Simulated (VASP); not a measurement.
Runs of VASP 6.6.1 on Al5C. The rows' cells differ; the cell of one of them follows. The structure is cubic, space group F-43m (No. 216). The conventional cell has a = 7.319 Å, b = 7.319 Å, c = 7.319 Å, α = 90.00°, β = 90.00°, γ = 90.00°. Al (site symmetry -43m) has 12 Al at 3.03 Å and 4 C at 3.17 Å as nearest neighbours. Al (site symmetry 3m) is surrounded by 6 Al at 2.59 Å. C (site symmetry -43m) has 16 Al at 3.03 to 3.17 Å as nearest neighbours. The cell was built by a generator and needn't be a form met in nature.

```tsv
task	cell	k mesh	cutoff (eV)	mesh quality	gap on the mesh (eV)	pressure (GPa)	relaxed volume (Å³/atom)
single point	species swapped into the HoCu5 type (F-43m, No. 216)	10 × 10 × 10	520	not flagged	none	0.0	-
relaxation of cell and atoms	relaxed from: species swapped into the HoCu5 type (F-43m, No. 216)	4 × 4 × 4	600	coarse	-	-0.1	(a)
single point	species swapped into the HoCu5 type (F-43m, No. 216)	4 × 4 × 4	520	coarse	none	0.3	-
relaxation of cell and atoms	relaxed from: species swapped into the HoCu5 type (F-43m, No. 216)	10 × 10 × 10	600	not flagged	-	0.0	16.33
```

Alike in all rows: level PBE; potentials or basis VASP PAW PBE potentials, release 64 (Al, C); no spin polarisation; smearing gaussian 0.1 eV.

Problem. Estimate the missing entries.

Solution. (a) 16.13.

Caveats: some runs use coarse meshes; the bands computed are all filled at some k points, so no gap is given (some runs).

A gap of «none» marks a metal or a gap under the smearing width.

Wall time of the runs with 6 atoms in the input: PBE single point (2 runs), 45 s to 3.6 min each; PBE cell relaxation (2 runs), 1.8 to 8.8 min each. They ran on one MPI rank of AMD EPYC 7571. Launch command: `mpirun -np 1 vasp_std > vasp.out`. This isn't a like-for-like benchmark. The hosts were shared with other jobs, which can slow a run.

A closer look at the VASP input:

There is a warning in the output of some of the VASP runs behind these results:

```
Your highest band is occupied at some k-points! Unless you are
performing a calculation for an insulator or semiconductor, without
unoccupied bands, you have included TOO FEW BANDS!! Please increase
the parameter NBANDS in file INCAR to ensure that the highest band
is unoccupied at all k-points. It is always recommended to include
a few unoccupied bands to accelerate the convergence of
molecular-dynamics runs (even for insulators or semiconductors),
since the presence of unoccupied bands improves wavefunction
prediction and helps to suppress 'band-crossings'.
```

With so few bands the highest one wasn't always empty. A run without an empty band can't tell whether further states should be occupied, and if they should, its results are off.

Each run in the table below was done again with the change shown and all else as before. The warning no longer appears. No other runs are compared here.

| run | change | quantity | first run | second run |
| --- | --- | --- | --- | --- |
| Al5C, PBE, 4×4×4 mesh | NBANDS default → 19 | relaxed volume per atom (Å³) | 16.13 | 16.12 |
| Al5C, PBE, 10×10×10 mesh | NBANDS default → 19 | relaxed volume per atom (Å³) | 16.33 | 16.34 |

The values in the table hardly move, which could only be known by checking.

All runs used VASP 6.6.1, the later ones in a build with local bug fixes. The second runs took 54 s to 203 s each on one core of an Intel Xeon, on a shared host.
